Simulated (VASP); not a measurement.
# Native point defects of B2O, part 5 of 8

Which native defect is cheapest in B2O, and how does that change with the growth condition? The start is a cell from a database of measured crystal structures.

VASP 6.6.1, plane waves and PAW; the level of theory is named at each step.

So far. Step 5 (Relaxing the atoms): The run ended after 4 ionic steps, 0.013 eV below its first step, once the forces on the free atoms met EDIFFG = -0.03. Step 5 (Relaxing the atoms): Energy at zero smearing: -10.25299 eV.

### Step 7. Going on with the relaxation, 53 atoms, defect O vacancy

Level of this step: PBEsol; plane waves and PAW (O, B) (VASP).

The relaxation goes on from where it stopped.

INCAR reads:

```
SYSTEM = B36O17
PREC = Normal
ENCUT = 400
EDIFF = 1E-05
NELM = 120
ISMEAR = 1
SIGMA = 0.2
LREAL = Auto
ALGO = Fast
GGA = PS
NBANDS = 144
LORBIT = 11
LWAVE = .FALSE.
LCHARG = .TRUE.
KPAR = 4
NCORE = 2
IBRION = 2
NSW = 50
ISIF = 2
EDIFFG = -0.03
POTIM = 0.25
MAXMIX = 40
ISYM = 2
```

POSCAR reads:

```
B36O17
1.0
    7.6734071169      0.0000000000      0.0000000000
   -3.8367035583      6.6453654969      0.0000000000
    0.0000000000      0.0000000000      8.7004516307
O B
17 36
Direct
    0.1133129826      0.5677501262      0.6713275375
    0.1133129826      0.8788961963      0.6713275375
    0.4544371337      0.2200203474      0.6713275375
    0.4544371337      0.5677501262      0.6713275375
    0.4444444400      0.8888888900      0.6751679457
    0.7655832138      0.2200203474      0.6713275375
    0.7777777800      0.5555555600      0.7013246425
    0.7655832138      0.8788961963      0.6713275375
    0.2229044169      0.1104289131      0.3501635964
    0.2229044169      0.4458088338      0.3501635964
    0.2195582838      0.7764458119      0.3506637705
    0.5568875281      0.1137750462      0.3506637705
    0.5576826794      0.4455079997      0.3472885938
    0.5568875281      0.7764458119      0.3506637705
    0.8875244962      0.1104289131      0.3501635964
    0.8878253303      0.4455079997      0.3472885938
    0.8878253303      0.7756506606      0.3472885938
    0.1111111100      0.2222222200      0.6793047982
    0.0759365008      0.4963926052      0.0148257055
    0.0759365008      0.9128772356      0.0148257055
    0.4204560944      0.2573968292      0.0148257055
    0.4204560944      0.4963926052      0.0148257055
    0.4444444400      0.8888888900      0.9699788014
    0.8369407348      0.2573968292      0.0148257055
    0.7777777800      0.5555555600      0.8697099699
    0.8369407348      0.9128772356      0.0148257055
    0.1837643481      0.1495689819      0.9534056935
    0.1837643481      0.3675286963      0.9534056935
    0.1807321062      0.7570327231      0.0092166758
    0.5763006169      0.1526012238      0.0092166758
    0.6283809979      0.4808571589      0.0232707564
    0.5763006169      0.7570327231      0.0092166758
    0.9658046337      0.1495689819      0.9534056935
    0.8524761711      0.4808571589      0.0232707564
    0.8524761711      0.7049523421      0.0232707564
    0.9946075812      0.9892151625      0.6160042534
    0.9946075812      0.3387257488      0.6160042534
    0.0164111044      0.6748722222      0.6091969342
    0.3344907118      0.9988426182      0.6111073952
    0.3441181675      0.3387257488      0.6160042534
    0.3344907118      0.6689814336      0.6111073952
    0.6643519064      0.9988426182      0.6111073952
    0.6584611178      0.3169222256      0.6091969342
    0.6584611178      0.6748722222      0.6091969342
    0.9996917793      0.9993835587      0.4153789022
    0.9996917793      0.3336415507      0.4153789022
    0.9941054432      0.6637193916      0.4105271936
    0.3332652278      0.0000681022      0.4123770932
    0.3339497713      0.3336415507      0.4153789022
    0.3332652278      0.6665304655      0.4123770932
    0.6668028745      0.0000681022      0.4123770932
    0.6696139484      0.3392278868      0.4105271936
    0.6696139484      0.6637193916      0.4105271936
```

KPOINTS reads:

```
Automatic mesh
0
Gamma
4 4 3
0 0 0
```

PAW data sets: O and B (PBE family, release 64).

Run with:

```console
$ mpirun -np 8 vasp_std
```

Log:

```text
[... set-up lines as in an earlier step ...]
 entering main loop
       N       E                     dE             d eps       ncg     rms          rms(c)
DAV:   1     0.760958714271E+03    0.76096E+03   -0.91680E+04  2592   0.112E+03
DAV:   2    -0.327422984081E+03   -0.10884E+04   -0.10255E+04  3184   0.265E+02
DAV:   3    -0.398792164352E+03   -0.71369E+02   -0.70210E+02  3104   0.671E+01
DAV:   4    -0.400067284649E+03   -0.12751E+01   -0.12694E+01  3168   0.900E+00
[...]
RMM:  13    -0.378655350568E+03   -0.61767E-04   -0.70705E-04  2684   0.585E-02    0.333E-02
RMM:  14    -0.378655334681E+03    0.15887E-04   -0.17643E-04  2685   0.296E-02    0.820E-03
RMM:  15    -0.378655339487E+03   -0.48065E-05   -0.32607E-05  1916   0.124E-02
   1 F= -.37865534E+03 E0= -.37866090E+03  d E =-.378655E+03
[... from here on, the cycles between the ionic steps are left out ...]
   2 F= -.37883440E+03 E0= -.37884040E+03  d E =-.179065E+00
   5 F= -.37902279E+03 E0= -.37902737E+03  d E =-.186872E+00
   9 F= -.37932463E+03 E0= -.37932630E+03  d E =-.104255E+00
  13 F= -.37935751E+03 E0= -.37935932E+03  d E =-.698124E-02
  17 F= -.37936161E+03 E0= -.37936315E+03  d E =-.161067E-02
  21 F= -.37936658E+03 E0= -.37936752E+03  d E =-.322134E-02
  25 F= -.37938097E+03 E0= -.37938047E+03  d E =-.143896E-01
  29 F= -.37939253E+03 E0= -.37938972E+03  d E =-.400229E-02
  33 F= -.37940002E+03 E0= -.37939632E+03  d E =-.398460E-02
  37 F= -.37942753E+03 E0= -.37942246E+03  d E =-.314934E-01
  41 F= -.37955018E+03 E0= -.37954493E+03  d E =-.918563E-01
  45 F= -.37963450E+03 E0= -.37962772E+03  d E =-.656525E-01
  49 F= -.37975357E+03 E0= -.37974983E+03  d E =-.527392E-01
  50 F= -.37986304E+03 E0= -.37986510E+03  d E =-.162201E+00
[...]
opt :   4.2745  next Energy=  -379.843257 (dE=-0.142E+00)
```

Wall time 15 min (8 MPI ranks of Intel Xeon 6975P-C (Granite Rapids), shared host); peak memory 2.7 GiB.

From OUTCAR (step 7):

```text
 k-point     1 :       0.0000    0.0000    0.0000
  band No.  band energies     occupation
    ...
    100       3.2711      2.00000
    101       3.3584      2.00000
    102       3.3584      2.00000
    103       3.3938      2.00000
    104       4.8536      2.01004
    105       5.4077      0.13065
    106       5.4077      0.13065
    107       5.7153     -0.00882
    108       6.1632     -0.00000
    109       6.1632     -0.00000
    ...

  Total      -54.3946130    -54.3946130      0.8153968     -0.0000000     -0.0000000     -0.0000000
  in kB     -196.4344087   -196.4344088      2.9446297     -0.0000000     -0.0000000     -0.0000000
  external PRESSURE =    -129.9747293 kB  Pullay stress =       0.0000000 kB

 POSITION                                       TOTAL-FORCE (eV/Angst)
 -----------------------------------------------------------------------------------
     -1.29847      3.75992      5.87035        -0.021798      0.089821     -0.016686
     -2.50865      5.85602      5.87035         0.066888     -0.063788     -0.016686
      2.62652      1.45967      5.87035         0.088686     -0.026032     -0.016686
      1.29847      3.75992      5.87035         0.021798      0.089821     -0.016686
     -0.00000      5.90699      5.82681         0.000000      0.000000      0.397653
      5.04689      1.45967      5.87035        -0.088686     -0.026032     -0.016686
      3.83670      3.69187      6.00723         0.000000      0.000000      0.031494
      2.50865      5.85602      5.87035        -0.066888     -0.063788     -0.016686
      1.26429      0.74681      3.10224        -0.036022      0.020797     -0.078903
      0.00000      2.93662      3.10224        -0.000000     -0.041595     -0.078903
     -1.28735      5.16374      3.06886        -0.055411     -0.031992      0.067454
      3.83670      0.74813      3.06886         0.000000      0.063983      0.067454
      2.54997      2.94897      3.10241        -0.048970     -0.028273      0.043806
      1.28735      5.16374      3.06886         0.055411     -0.031992      0.067454
[...]
-----------------------------------------------------------------------------------
    total drift:                               -0.000070     -0.001872      0.051595

  FREE ENERGIE OF THE ION-ELECTRON SYSTEM (eV)
  ---------------------------------------------------
  free  energy   TOTEN  =      -379.8630357059 eV

  energy  without entropy=     -379.8692354276  energy(sigma->0) =     -379.86510228

[... 8 parts as in an earlier step ...]

[... 11 further parts left out ...]
[key lines of the parts left out:]
E-fermi :   5.2809
```

The relaxation used up its NSW steps before the forces met EDIFFG.

### Step 8. The defect cell, 53 atoms, defect B vacancy

System of this step: B35O18. The cell holds 53 atoms: 18 O and 35 B. Its edges and angles: a = 7.673 Å, b = 7.673 Å, c = 8.700 Å, α = 90.0°, β = 90.0°, γ = 120.0°. It derives from B2O. Nearest the centre at fractional (0.111, 0.222, 0.970): B28 at 1.56 Å, B27 at 1.56 Å, B33 at 1.56 Å, B21 at 2.56 Å, B24 at 2.56 Å, B20 at 2.56 Å, B26 at 2.56 Å, B22 at 2.56 Å.

INCAR: that of step 7 with these lines changed.

```diff
@@ -1,2 +1,2 @@
-SYSTEM = B36O17
+SYSTEM = B35O18
 PREC = Normal
@@ -20,3 +20,3 @@
 EDIFFG = -0.03
-POTIM = 0.25
+POTIM = 0.4
 MAXMIX = 40
```

POSCAR reads:

```
B35O18
1.0
    7.6734071169      0.0000000000      0.0000000000
   -3.8367035583      6.6453654969      0.0000000000
    0.0000000000      0.0000000000      8.7004516307
O B
18 35
Direct
    0.1111111100      0.2222222200      0.6617918100
    0.1111111100      0.5555555600      0.6617918100
    0.1111111100      0.8888888900      0.6617918100
    0.4444444400      0.2222222200      0.6617918100
    0.4444444400      0.5555555600      0.6617918100
    0.4444444400      0.8888888900      0.6617918100
    0.7777777800      0.2222222200      0.6617918100
    0.7777777800      0.5555555600      0.6617918100
    0.7777777800      0.8888888900      0.6617918100
    0.2222222200      0.1111111100      0.3382081900
    0.2222222200      0.4444444400      0.3382081900
    0.2222222200      0.7777777800      0.3382081900
    0.5555555600      0.1111111100      0.3382081900
    0.5555555600      0.4444444400      0.3382081900
    0.5555555600      0.7777777800      0.3382081900
    0.8888888900      0.1111111100      0.3382081900
    0.8888888900      0.4444444400      0.3382081900
    0.8888888900      0.7777777800      0.3382081900
    0.1111111100      0.5555555600      0.9703632100
    0.1111111100      0.8888888900      0.9703632100
    0.4444444400      0.2222222200      0.9703632100
    0.4444444400      0.5555555600      0.9703632100
    0.4444444400      0.8888888900      0.9703632100
    0.7777777800      0.2222222200      0.9703632100
    0.7777777800      0.5555555600      0.9703632100
    0.7777777800      0.8888888900      0.9703632100
    0.2222222200      0.1111111100      0.0296367900
    0.2222222200      0.4444444400      0.0296367900
    0.2222222200      0.7777777800      0.0296367900
    0.5555555600      0.1111111100      0.0296367900
    0.5555555600      0.4444444400      0.0296367900
    0.5555555600      0.7777777800      0.0296367900
    0.8888888900      0.1111111100      0.0296367900
    0.8888888900      0.4444444400      0.0296367900
    0.8888888900      0.7777777800      0.0296367900
    0.0000000000      0.0000000000      0.5997703100
    0.0000000000      0.3333333300      0.5997703100
    0.0000000000      0.6666666700      0.5997703100
    0.3333333300      0.0000000000      0.5997703100
    0.3333333300      0.3333333300      0.5997703100
    0.3333333300      0.6666666700      0.5997703100
    0.6666666700      0.0000000000      0.5997703100
    0.6666666700      0.3333333300      0.5997703100
    0.6666666700      0.6666666700      0.5997703100
    0.0000000000      0.0000000000      0.4002296900
    0.0000000000      0.3333333300      0.4002296900
    0.0000000000      0.6666666700      0.4002296900
    0.3333333300      0.0000000000      0.4002296900
    0.3333333300      0.3333333300      0.4002296900
    0.3333333300      0.6666666700      0.4002296900
    0.6666666700      0.0000000000      0.4002296900
    0.6666666700      0.3333333300      0.4002296900
    0.6666666700      0.6666666700      0.4002296900
```

KPOINTS is that of step 7.

Run with:

```console
$ mpirun -np 8 vasp_std
```

Log:

```text
[... set-up lines as in an earlier step ...]
 entering main loop
       N       E                     dE             d eps       ncg     rms          rms(c)
DAV:   1     0.798305236504E+03    0.79831E+03   -0.93649E+04  2592   0.113E+03
DAV:   2    -0.325241952866E+03   -0.11235E+04   -0.10621E+04  3200   0.270E+02
DAV:   3    -0.397083292524E+03   -0.71841E+02   -0.70600E+02  3040   0.679E+01
DAV:   4    -0.398350731683E+03   -0.12674E+01   -0.12611E+01  3064   0.912E+00
[...]
RMM:  14    -0.367170788903E+03   -0.66412E-04   -0.96323E-04  2774   0.689E-02    0.406E-02
RMM:  15    -0.367170760608E+03    0.28295E-04   -0.22665E-04  2677   0.354E-02    0.111E-02
RMM:  16    -0.367170761648E+03   -0.10399E-05   -0.31083E-05  1836   0.120E-02
   1 F= -.36717076E+03 E0= -.36716397E+03  d E =-.367171E+03
[... from here on, the cycles between the ionic steps are left out ...]
   2 F= -.36830023E+03 E0= -.36829588E+03  d E =-.112947E+01
[...]
WARNING in EDDRMM: call to ZHEGV failed, returncode =   8  4     95
   5 F= -.37035060E+03 E0= -.37034018E+03  d E =-.317984E+01
   9 F= -.37174059E+03 E0= -.37173615E+03  d E =-.612858E+00
  13 F= -.37636201E+03 E0= -.37635686E+03  d E =-.800887E+00
  17 F= -.37968609E+03 E0= -.37968877E+03  d E =-.682800E+00
  21 F= -.38032312E+03 E0= -.38032595E+03  d E =-.768482E-01
  25 F= -.38070617E+03 E0= -.38070281E+03  d E =-.111087E+00
  29 F= -.38106081E+03 E0= -.38105201E+03  d E =-.540240E-01
  33 F= -.38141778E+03 E0= -.38140865E+03  d E =-.836006E-01
  37 F= -.38176274E+03 E0= -.38175522E+03  d E =-.192341E+00
  41 F= -.38203592E+03 E0= -.38203002E+03  d E =-.232577E+00
  45 F= -.38222421E+03 E0= -.38221255E+03  d E =-.146097E+00
  49 F= -.38246914E+03 E0= -.38245701E+03  d E =-.110930E+00
  50 F= -.38252537E+03 E0= -.38251295E+03  d E =-.562257E-01
 trial-energy change:   -0.056226  1 .order   -0.056118   -0.068983   -0.043252
 step:   1.2980(harm=  1.2980)  dis= 0.04052  next Energy=  -382.561611 (dE=-0.925E-01)
```

The job ended after 20 min (8 MPI ranks; peak memory 2.6 GiB).

From OUTCAR (step 8):

```text
 k-point     1 :       0.0000    0.0000    0.0000
  band No.  band energies     occupation
    ...
    103       3.8821      2.00000
    104       3.8822      2.00000
    105       4.7975      2.00000
    106       4.7976      2.00000
    107       5.7359      1.81110
    108       6.2507     -0.01574
    109       6.8825     -0.00000
    110       7.3942     -0.00000
    111       7.3942     -0.00000
    112       7.7368     -0.00000
    ...

  Total      -67.6165288    -67.6165288      3.4414997     -0.0000000      0.0000000      0.0000000
  in kB     -244.1825048   -244.1825048     12.4282337     -0.0000000      0.0000000      0.0000000
  external PRESSURE =    -158.6455920 kB  Pullay stress =       0.0000000 kB

 POSITION                                       TOTAL-FORCE (eV/Angst)
 -----------------------------------------------------------------------------------
      0.00000      1.47675      5.72845         0.000000     -0.000000     -0.067831
     -1.27136      3.67985      5.77134        -0.041648      0.097101      0.069716
     -2.56444      5.91953      5.77134         0.063268     -0.084619      0.069716
      2.54362      1.47623      5.77134         0.104916     -0.012483      0.069716
      1.27136      3.67985      5.77134         0.041648      0.097101      0.069716
     -0.00000      5.90699      6.03836         0.000000     -0.000000     -0.391671
      5.12979      1.47623      5.77134        -0.104916     -0.012483      0.069716
      3.83670      3.69187      5.79041         0.000000     -0.000000     -0.137025
      2.56444      5.91953      5.77134        -0.063268     -0.084619      0.069716
      1.29257      0.73048      2.98333        -0.036812      0.021253      0.127768
      0.00000      2.96928      2.98333        -0.000000     -0.042506      0.127768
     -1.27456      5.17112      2.99933         0.020503      0.011838     -0.020568
      3.83670      0.73336      2.99933        -0.000000     -0.023675     -0.020568
      2.56545      2.95791      2.95365        -0.055347     -0.031954      0.106354
[...]
-----------------------------------------------------------------------------------
    total drift:                                0.000160      0.000151      0.039052

  FREE ENERGIE OF THE ION-ELECTRON SYSTEM (eV)
  ---------------------------------------------------
  free  energy   TOTEN  =      -382.5253655357 eV

  energy  without entropy=     -382.4881069447  energy(sigma->0) =     -382.51294601

[... 8 parts as in an earlier step ...]

[... 11 further parts left out ...]
[key lines of the parts left out:]
E-fermi :   5.8497
```

Step by step (22 of 50):

```csv
step,energy less that of the first step (eV),largest force (eV/Å)
1,0.0000,2.8205
3,-3.4727,3.1919
6,-3.6216,3.3308
8,-3.9570,3.3389
10,-6.2464,2.8943
13,-9.1912,2.5667
15,-10.9442,2.6052
17,-12.5153,1.7343
20,-13.0755,0.8966
22,-13.1525,1.2469
24,-13.4243,1.0060
27,-13.7473,3.8030
29,-13.8900,2.6677
31,-14.1561,1.7422
34,-14.3895,1.0122
36,-14.4610,0.8639
38,-14.5719,3.2847
41,-14.8652,1.1849
43,-14.9074,0.7591
45,-15.0534,0.8777
48,-15.2542,0.6216
50,-15.3546,0.4955
```

The atoms that moved most (Å):

```csv
atom,dx,dy,dz,length
B23,0.000,0.000,-0.858,0.858
B27,-0.435,0.251,-0.502,0.710
B28,0.000,-0.503,-0.502,0.710
B33,0.435,0.251,-0.502,0.710
B21,-0.152,-0.365,0.421,0.577
B20,0.240,0.314,0.421,0.577
B24,0.152,-0.365,0.421,0.577
B26,-0.240,0.314,0.421,0.577
```

The run used up its steps with a largest force of 0.50 eV/Å at its last finished step, so it is continued.

### Going back to the unfinished relaxation

The relaxation in step 7 stopped after 50 ionic steps without meeting its force threshold of 0.03 eV/Å, because NSW = 50 allowed no more. The sign is a missing line: its log doesn't end with «reached required accuracy». So its last structure isn't yet a minimum, and its CONTCAR becomes the POSCAR of a further run.

The first run and the new tries:

| run | outcome | wall time |
| --- | --- | --- |
| first run | not converged after 50 ionic steps | 15 min |
| a restart from CONTCAR | converged after 18 ionic steps | 3.7 min |

The first run was on 8 MPI ranks of Intel Xeon 6975P-C (Granite Rapids), shared host. The rerun used another build of VASP 6.6.1, on 16 MPI ranks of AMD EPYC (Zen 3) in a virtual machine, shared host. The input that worked differs from the first in these lines:

```diff
-NSW = 50
+NSW = 200
```

Started by `mpirun -np 16 vasp_std`, it ends with:

```text
RMM:   2    -0.380109983826E+03   -0.73838E-04   -0.13936E-03  2592   0.103E-01    0.263E-02
RMM:   3    -0.380109989381E+03   -0.55555E-05   -0.17200E-04  2593   0.358E-02    0.206E-02
RMM:   4    -0.380109984454E+03    0.49274E-05   -0.29072E-05  1863   0.135E-02
  18 F= -.38010998E+03 E0= -.38011430E+03  d E =-.387290E-03
 trial-energy change:   -0.000387  1 .order   -0.000373   -0.000595   -0.000151
 step:   2.0548(harm=  2.0548)  dis= 0.00229  next Energy=  -380.109996 (dE=-0.399E-03)
 reached required accuracy - stopping structural energy minimisation
```

Among its results: energy -380.1143 eV; no gap; pressure -13.73 GPa. The further steps changed the free energy by -246.9 meV for the cell. Wherever the unfinished run's energy is used above, it is off by that much.

(Part 5 of 8 ends here.)

[Lines on the potential files, build, host, timing and source positions are cut from VASP's logs without a mark.]

[Logs are printed without paths, hosts, clocks, repeated set-up lines and the standing remarks that a program may print on its own settings, such as how far it seeks lower states.]

[Hosts, paths, dates, database ids (printed as entryN), source tags and the programs' standing remarks are cut or masked in the printed files.]

[In band tables of VASP the shares of atoms and orbitals are scaled to a sum of 1 inside the atoms' spheres.]

[Runs that stopped without an error message from VASP are left out.]
